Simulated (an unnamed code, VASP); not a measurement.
**Two plane-wave programs on Si5C**

Contents of INCAR:

```
PREC = Accurate
ENCUT = 600
EDIFF = 1E-6
ISMEAR = 0
SIGMA = 0.1
LREAL = F
LASPH = T
NELM = 100
ALGO = Normal
ISIF = 3
LWAVE = F
LCHARG = F
GGA = PE
IBRION = 2
NSW = 100
EDIFFG = -0.01
```

Contents of KPOINTS:

```
regular mesh
0
Gamma
  14 14 4
```

File POSCAR:

```
Si5C
1.0
    2.7148010627      0.0000000000      0.0000000000
    0.0000000000      2.7148010627      0.0000000000
    0.0000000000      0.0000000000     10.4158395724
Si C
5 1
Direct
    0.5000000000      0.5000000000      0.1144019066
    0.0000000000      0.0000000000      0.3162549157
    0.5000000000      0.5000000000      0.5000000000
    0.0000000000      0.0000000000      0.6837450843
    0.5000000000      0.5000000000      0.8855980934
    0.0000000000      0.0000000000      0.0000000000
```

Input for the unnamed code:

```yaml
crystal:
  lattice:
    - [2.7148010627, 0.0, 0.0]
    - [0.0, 2.7148010627, 0.0]
    - [0.0, 0.0, 10.4158395724]
  atoms:
    - { symbol: Si, position: [0.5, 0.5, 0.1144019066] }
    - { symbol: Si, position: [0.0, 0.0, 0.3162549157] }
    - { symbol: Si, position: [0.5, 0.5, 0.5] }
    - { symbol: Si, position: [0.0, 0.0, 0.6837450843] }
    - { symbol: Si, position: [0.5, 0.5, 0.8855980934] }
    - { symbol: C, position: [0.0, 0.0, 0.0] }
basis:
  ecutwfc: 420
kpoints:
  mp_grid: { grid: [14, 14, 4] }
hamiltonian:
  xc: pbe
scf:
  occupations: { method: gaussian, width: 0.1 }
output:
  forces: true
  stress: true
  eigenvalues: true
  write_density: true
  write_potential: true
  elf: true
  volumetric_format: npy
relax:
  adjacent_minimum: "off"
  f_tol: 0.01
  max_steps: 80
  cell: { stress_tol: 0.05 }
```

Alike in both runs: task relaxation of cell and atoms; functional PBE; k mesh 14 × 14 × 4; occupations gaussian, width 0.1 eV; no spin polarisation.

```csv
,VASP,unnamed code
version,VASP 6.6.1,unnamed code
potentials or method,"VASP PAW PBE potentials, release 64 (Si, C)","scalar-relativistic, plane waves, PAW"
plane-wave cutoff (eV),600,420
valence electrons in the cell,24,24
```

```csv
,VASP,unnamed code,unnamed code less VASP
"gap on the k mesh at the Fermi level, each at its own relaxed structure (eV)",none,none,-
relaxed volume (Å³/atom),12.66,12.64,-0.019
relaxed length of the cell vector where the two differ most in proportion (Å),9.998,9.982,-0.0163
```

A gap of «none» marks a metal or a gap that the smearing closes.

Noted on VASP's run: too few bands were computed for a metal, which may touch its energy and stress.

Cost of the runs:

- unnamed code: 170 s of wall time on 1 thread of an Intel Xeon at 2.5 GHz (Skylake/Cascade Lake), started by `dft run input.yaml --threads 1 --pin off --max-ram 2560MiB --backend cpu --events-out ev --progress --plain --runs-dir out`.

Each run was timed once on a shared host, so it is rough. The unnamed code's time covers its whole relaxation, of 8 steps. The unnamed code was a development build. These times show the scale of the cost.

Follow-up:

The output of the VASP run above holds a warning:

```
Your highest band is occupied at some k-points! Unless you are
performing a calculation for an insulator or semiconductor, without
unoccupied bands, you have included TOO FEW BANDS!! Please increase
the parameter NBANDS in file INCAR to ensure that the highest band
is unoccupied at all k-points. It is always recommended to include
a few unoccupied bands to accelerate the convergence of
molecular-dynamics runs (even for insulators or semiconductors),
since the presence of unoccupied bands improves wavefunction
prediction and helps to suppress 'band-crossings'.
```

With 16 bands the highest one wasn't always empty. A run without an empty band can't tell whether further states should be occupied, and if they should, its results are off.

So the calculation was run again with this line in the INCAR, and nothing else changed:

```
NBANDS = 23
```

The warning no longer appears.

|  | first run | second run |
| --- | --- | --- |
| energy per atom, σ → 0 (eV) | -5.1350 | -5.1382 |
| relaxed volume per atom (Å³) | 12.66 | 12.58 |
| relaxed length of the third cell vector (Å) | 9.998 | 9.656 |

With the change the energy per atom falls by 0.0032 eV. As far as this setting goes, the second run's values are the better ones. But the second run ends far from its input cell, whose plane waves it kept, so it should be relaxed again from there. The other settings and the input cell are as before, and weren't tested.

Both runs used VASP 6.6.1, the later one in a build with local bug fixes that don't change this comparison.
